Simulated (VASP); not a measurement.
# Al2Si (P4/mmm) in VASP: notebook

The runs below take Al2Si through single point, relaxation of cell and atoms, with PBE.

Program: VASP 6.6.1. These are calculated values, not measurements. Logs are shortened: lines on timing, memory, paths and dates and some standing lists are left out, and cuts for length are marked.

### 1 The cell of the first run

It takes space group P4/mmm (No. 123, tetragonal). The conventional cell has a = 3.140 Å, b = 3.140 Å, c = 9.838 Å, α = 90.00°, β = 90.00°, γ = 90.00°. Within 3.5 Å of Al (site symmetry 4mm) lie 4 Si at 2.67 Å and 9 Al at 2.88 to 3.14 Å. Al (site symmetry 4/mmm) has 8 Si at 2.74 Å and 6 Al at 3.08 to 3.14 Å within 3.6 Å. Al (site symmetry 4/mmm) has 12 Al at 2.88 to 3.14 Å and 2 Si at 3.32 Å within 3.8 Å. Within 3.5 Å of Si (site symmetry 4mm) lie 9 Al at 2.67 to 3.32 Å and 5 Si at 3.14 to 3.20 Å.

### 2 Single point, PBE

Contents of INCAR:

```
SYSTEM = Al2Si
PREC     = Accurate       ! precision mode
ENCUT    = 520            ! plane-wave cutoff, eV
EDIFF    = 1E-6           ! SCF threshold, eV
ISMEAR   = 0              ! smearing method
SIGMA    = 0.1            ! smearing width, eV
LREAL    = .FALSE.        ! projectors in reciprocal space
LASPH    = .TRUE.         ! aspherical terms in the spheres
NELM     = 60             ! most SCF steps
ALGO     = Normal         ! electronic algorithm
ISIF     = 2              ! what is computed and relaxed
LWAVE    = .FALSE.        ! write WAVECAR
LCHARG   = .FALSE.        ! write CHGCAR
GGA      = PE             ! functional
NBANDS   = 19             ! bands
```

Contents of KPOINTS:

```
Automatic mesh
0
G
  6 6 2
  0 0 0
```

Contents of POSCAR:

```
Al2Si
1.0
    3.1404767037      0.0000000000      0.0000000000
    0.0000000000      3.1404767037      0.0000000000
    0.0000000000      0.0000000000      9.8384322693
Al Si
4 2
Direct
    0.0000000000      0.0000000000      0.8131599949
    0.0000000000      0.0000000000      0.1868400051
    0.0000000000      0.0000000000      0.5000000000
    0.5000000000      0.5000000000      0.0000000000
    0.5000000000      0.5000000000      0.3375342680
    0.5000000000      0.5000000000      0.6624657320
```

Potentials or basis: VASP PAW PBE potentials, release 64 (Al, Si).

The run is started by

```console
> cat potpaw_PBE.64/Al/POTCAR potpaw_PBE.64/Si/POTCAR > POTCAR
> mpirun -np 1 vasp_std > vasp.out
```

OUTCAR:

```text
SYSTEM = Al2Si
   PREC = Accurate
   ENCUT = 520
   EDIFF = 1E-6
   ISMEAR = 0
   LREAL = .FALSE.
   LASPH = .TRUE.
   NELM = 60
   ISIF = 2
   GGA = PE

 ion  position               nearest neighbor table
   1  0.000  0.000  0.813-   6 2.67   6 2.67   6 2.67   6 2.67   4 2.88   4 2.88   4 2.88   4 2.88
                             3 3.08
   2  0.000  0.000  0.187-   5 2.67   5 2.67   5 2.67   5 2.67   4 2.88   4 2.88   4 2.88   4 2.88
                             3 3.08
   3  0.000  0.000  0.500-   5 2.74   6 2.74   5 2.74   6 2.74   5 2.74   6 2.74   5 2.74   6 2.74
                             1 3.08   2 3.08
   4  0.500  0.500  0.000-   1 2.88   2 2.88   1 2.88   2 2.88   1 2.88   2 2.88   1 2.88   2 2.88

   5  0.500  0.500  0.338-   2 2.67   2 2.67   2 2.67   2 2.67   3 2.74   3 2.74   3 2.74   3 2.74

   6  0.500  0.500  0.662-   1 2.67   1 2.67   1 2.67   1 2.67   3 2.74   3 2.74   3 2.74   3 2.74

  LATTYP: Found a simple tetragonal cell.
 ALAT       =     3.1404767037
 C/A-ratio  =     3.1327830764

  Lattice vectors:

 A1 = (   3.1404767037,   0.0000000000,   0.0000000000)
 A2 = (   0.0000000000,   3.1404767037,   0.0000000000)
 A3 = (   0.0000000000,   0.0000000000,   9.8384322693)

Analysis of symmetry for initial positions (statically):
=====================================================================
 Subroutine PRICEL returns:
 Original cell was already a primitive cell.

 Routine SETGRP: Setting up the symmetry group for a
 simple tetragonal supercell.

 Subroutine GETGRP returns: Found 16 space group operations
 (whereof 16 operations were pure point group operations)
 out of a pool of 16 trial point group operations.

The static configuration has the point symmetry D_4h.

Analysis of symmetry for dynamics (positions and initial velocities):
=====================================================================
 Subroutine PRICEL returns:
 Original cell was already a primitive cell.

 Routine SETGRP: Setting up the symmetry group for a
 simple tetragonal supercell.

 Subroutine GETGRP returns: Found 16 space group operations
 (whereof 16 operations were pure point group operations)
 out of a pool of 16 trial point group operations.

The dynamic configuration has the point symmetry D_4h.

 Subroutine INISYM returns: Found 16 space group operations
 (whereof 16 operations are pure point group operations),
 and found     1 'primitive' translations

----------------------------------------------------------------------------------------

                                     Primitive cell

  volume of cell :      97.0325

  direct lattice vectors                    reciprocal lattice vectors
     3.140476704  0.000000000  0.000000000     0.318422996  0.000000000  0.000000000
     0.000000000  3.140476704  0.000000000     0.000000000  0.318422996  0.000000000
     0.000000000  0.000000000  9.838432269     0.000000000  0.000000000  0.101642210

  length of vectors
     3.140476704  3.140476704  9.838432269     0.318422996  0.318422996  0.101642210

  position of ions in fractional coordinates (direct lattice)
     0.000000000  0.000000000  0.813159995
     0.000000000  0.000000000  0.186840005
     0.000000000  0.000000000  0.500000000
     0.500000000  0.500000000  0.000000000
     0.500000000  0.500000000  0.337534268
     0.500000000  0.500000000  0.662465732

  ion indices of the primitive-cell ions
   primitive index   ion index
                 1           1
                 2           2
                 3           3
                 4           4
                 5           5
                 6           6

----------------------------------------------------------------------------------------

 KPOINTS: Automatic mesh

Automatic generation of k-mesh.
 Grid dimensions read from file:
 generate k-points for:    6    6    2

 Generating k-lattice:

  Cartesian coordinates                     Fractional coordinates (reciprocal lattice)
     0.053070499  0.000000000  0.000000000     0.166666667  0.000000000  0.000000000
     0.000000000  0.053070499  0.000000000     0.000000000  0.166666667  0.000000000
     0.000000000  0.000000000  0.050821105     0.000000000  0.000000000  0.500000000

  Length of vectors
     0.053070499  0.053070499  0.050821105

  Shift w.r.t. Gamma in fractional coordinates (k-lattice)
     0.000000000  0.000000000  0.000000000

 Subroutine IBZKPT returns following result:
 ===========================================

 Found     20 irreducible k-points:

 Following reciprocal coordinates:
            Coordinates               Weight
  0.000000  0.000000  0.000000      1.000000
  0.166667  0.000000  0.000000      4.000000
  0.333333  0.000000  0.000000      4.000000
  0.500000  0.000000  0.000000      2.000000
  0.166667  0.166667  0.000000      4.000000
  0.333333  0.166667  0.000000      8.000000
[... 12 lines left out ...]
  0.500000  0.333333  0.500000      4.000000
  0.500000  0.500000  0.500000      1.000000
   k-points           NKPTS =     20   k-points in BZ     NKDIM =     20   number of bands    NBANDS=     19
   number of dos      NEDOS =    301   number of ions     NIONS =      6
   total plane-waves  NPLWV =  46080
   dimension x,y,z NGX =    24 NGY =   24 NGZ =   80
   dimension x,y,z NGXF=    48 NGYF=   48 NGZF=  160
   ions per type =               4   2
   NGX,Y,Z   is equivalent  to a cutoff of  12.70, 12.70, 13.52 a.u.
   NGXF,Y,Z  is equivalent  to a cutoff of  25.41, 25.41, 27.04 a.u.
 SYSTEM =  Al2Si
   PREC   = accura    normal or accurate (medium, high low for compatibility)
   ISTART =      0    job   : 0-new  1-cont  2-samecut
   ICHARG =      2    charge: 1-file 2-atom 10-const
   ISPIN  =      1    spin polarized calculation?
   LNONCOLLINEAR =      F non collinear calculations
   LSORBIT =      F    spin-orbit coupling
   LASPH  =      T    aspherical Exc in radial PAW
   ENCUT  =  520.0 eV  38.22 Ry    6.18 a.u.   5.84  5.84 18.29*2*pi/ulx,y,z
   NELM   =     60;   NELMIN=  2; NELMDL= -5     # of ELM steps
   EDIFF  = 0.1E-05   stopping-criterion for ELM
   LREAL  =      F    real-space projection
   EDIFFG = 0.1E-04   stopping-criterion for IOM
   NSW    =      0    number of steps for IOM
   IBRION =     -1    ionic relax: 0-MD 1-quasi-New 2-CG
   NFREE  =      0    steps in history (QN), initial steepest desc. (CG)
   ISIF   =      2    stress and relaxation
   ISYM   =      2    0-nonsym 1-usesym 2-fastsym
   POTIM  = 0.5000    time-step for ionic-motion
   TEBEG  =    0.0;   TEEND  =   0.0 temperature during run
   PSTRESS=    0.0 pullay stress
   NELECT =      20.0000    total number of electrons
   NUPDOWN=      -1.0000    fix difference up-down
   EMIN   =  10.00;   EMAX   =-10.00  energy-range for DOS
   EFERMI =   0.00;   METHOD = LEGACY
   ISMEAR =     0;   SIGMA  =   0.10  broadening in eV -4-tet -1-fermi 0-gaus
   EFERMI_NEDOS =   21; number of points for ismear=-14 and -15
   IALGO  =     38    algorithm
   IMIX   =      4    mixing-type and parameters
     AMIX     =   0.40;   BMIX     =  1.00
     AMIX_MAG =   1.60;   BMIX_MAG =  1.00
  volume/ion in A,a.u.               =      16.17       109.13
  Fermi-wavevector in a.u.,A,eV,Ry     =   0.967043  1.827446 12.723791  0.935172
  Thomas-Fermi vector in A             =   2.096896
   LORBIT       =      0    0 simple, 1 ext, 2 COOP (PROOUT), +10 PAW based schemes
   GGA     = PE    functional components
   LHFCALC =     F    Hartree Fock is set to
   AEXX    =    0.0000 exact exchange contribution
   IVDW    =     0    specifies the selected vdW correction
   LEPSILON=     F    determine dielectric tensor
   LRPA    =     F    only Hartree local field effects (RPA)
 non-spin polarized calculation
 Gauss-broadening in eV      SIGMA  =   0.10
  energy-cutoff  :      520.00
  volume of cell :       97.03
 maximum number of plane-waves:      2672
 NGX is ok and might be reduce to    24
   NGX = 11   NGY = 11   NGZ = 37

 number of electron      19.9999999 magnetization

 Free energy of the ion-electron system (eV)
  ---------------------------------------------------
  ext. energy  EPLUGINS =         0.00000000
  ---------------------------------------------------
  free energy    TOTEN  =       -24.83822201 eV

  energy without entropy =      -24.82889874  energy(sigma->0) =      -24.83356037

 E-fermi :   8.5099     XC(G=0): -10.4168

 val. band max:        8.4936660893   @ k =   0.5000   0.0000   0.5000
 cond. band min:       8.5792700451   @ k =   0.3333   0.1667   0.0000
 fundamental gap:      0.0856039558
 Fermi energy:         8.5098857324

 k-point     1 :       0.0000    0.0000    0.0000
  band No.  band energies     occupation
      1      -4.0692      2.00000
      2      -2.8297      2.00000
      3      -1.3541      2.00000
      4       2.4343      2.00000
      5       2.4438      2.00000
      6       8.6234      0.10851
[... 11 lines left out ...]
     18      13.4100      0.00000
     19      14.7873      0.00000

 k-point     2 :       0.1667    0.0000    0.0000
  band No.  band energies     occupation
      1      -3.6636      2.00000
      2      -2.4288      2.00000
      3      -0.9433      2.00000
      4       2.8302      2.00000
      5       2.8358      2.00000
      6       5.9871      2.00000
[... 11 lines left out ...]
     18      14.4504      0.00000
     19      15.5478      0.00000

 k-point     3 :       0.3333    0.0000    0.0000
  band No.  band energies     occupation
      1      -2.4671      2.00000
      2      -1.2466      2.00000
      3       0.2770      2.00000
      4       2.5210      2.00000
      5       3.6733      2.00000
      6       3.9579      2.00000
[... 346 lines left out ...]
      1       0.6433      2.00000
      2       1.5878      2.00000
      3       1.9154      2.00000
      4       2.6200      2.00000
      5       4.7099      2.00000
      6       4.8216      2.00000
[... 11 lines left out ...]
     18      10.7549      0.00000
     19      11.2949      0.00000

 k-point    20 :       0.5000    0.5000    0.5000
  band No.  band energies     occupation
      1       2.0836      2.00000
      2       3.1322      2.00000
      3       3.3094      2.00000
      4       3.3094      2.00000
      5       4.0541      2.00000
      6       4.0541      2.00000
[... 11 lines left out ...]
     18      12.1901      0.00000
     19      12.4948      0.00000

------------------------ aborting loop because EDIFF is reached ----------------------------------------

  FORCE on cell =-STRESS in cart. coord.  units (eV):
  Direction    XX          YY          ZZ          XY          YZ          ZX
  --------------------------------------------------------------------------------------
  -------------------------------------------------------------------------------------
  Total       -0.0531992     -0.0531992     -0.0451316      0.0000000     -0.0000000      0.0000000
  in kB       -0.8784129     -0.8784129     -0.7452021      0.0000000     -0.0000000      0.0000000
  external PRESSURE =      -0.8340093 kB  Pullay stress =       0.0000000 kB

 VOLUME and BASIS-vectors are now :
 -----------------------------------------------------------------------------
  energy-cutoff  :      520.00
  volume of cell :       97.03
      direct lattice vectors                 reciprocal lattice vectors
     3.140476704  0.000000000  0.000000000     0.318422996  0.000000000  0.000000000
     0.000000000  3.140476704  0.000000000     0.000000000  0.318422996  0.000000000
     0.000000000  0.000000000  9.838432269     0.000000000  0.000000000  0.101642210

 POSITION                                       TOTAL-FORCE (eV/Angst)
 -----------------------------------------------------------------------------------
      0.00000      0.00000      8.00022         0.000000     -0.000000     -0.003462
      0.00000      0.00000      1.83821        -0.000000     -0.000000      0.003462
      0.00000      0.00000      4.91922        -0.000000     -0.000000      0.000000
      1.57024      1.57024      0.00000        -0.000000     -0.000000      0.000000
      1.57024      1.57024      3.32081        -0.000000      0.000000     -0.003142
      1.57024      1.57024      6.51762        -0.000000      0.000000      0.003142
 -----------------------------------------------------------------------------------
    total drift:                               -0.000000     -0.000000      0.000000

  FREE ENERGIE OF THE ION-ELECTRON SYSTEM (eV)
  ---------------------------------------------------
  free  energy   TOTEN  =       -24.8382220051 eV

  energy  without entropy=      -24.8288987390  energy(sigma->0) =      -24.83356037
```

Run time: 13 s. Hardware: 1 thread of Intel Xeon Platinum 8559C (Emerald Rapids), shared host; peak memory 0.2 GiB.

Results:

```yaml
Free_energy: -24.8382 eV
Pressure: -0.1 GPa
Largest_force: 0.003 eV/Å
Band_gap_on_the_k_mesh: zero (band 10 reaches 10.20 eV, above the bottom of band 11 at 5.87 eV)
```

Forces on the atoms (eV/Å):
```
Al   0.000  0.000 -0.003
Al   0.000  0.000  0.003
Al   0.000  0.000  0.000
Al   0.000  0.000  0.000
Si   0.000  0.000 -0.003
Si   0.000  0.000  0.003
```

(Part 1 of 3 ends here.)

The «fundamental gap» in VASP's log is the distance between the sampled levels on either side of the Fermi energy, which even a metal has on a finite mesh.
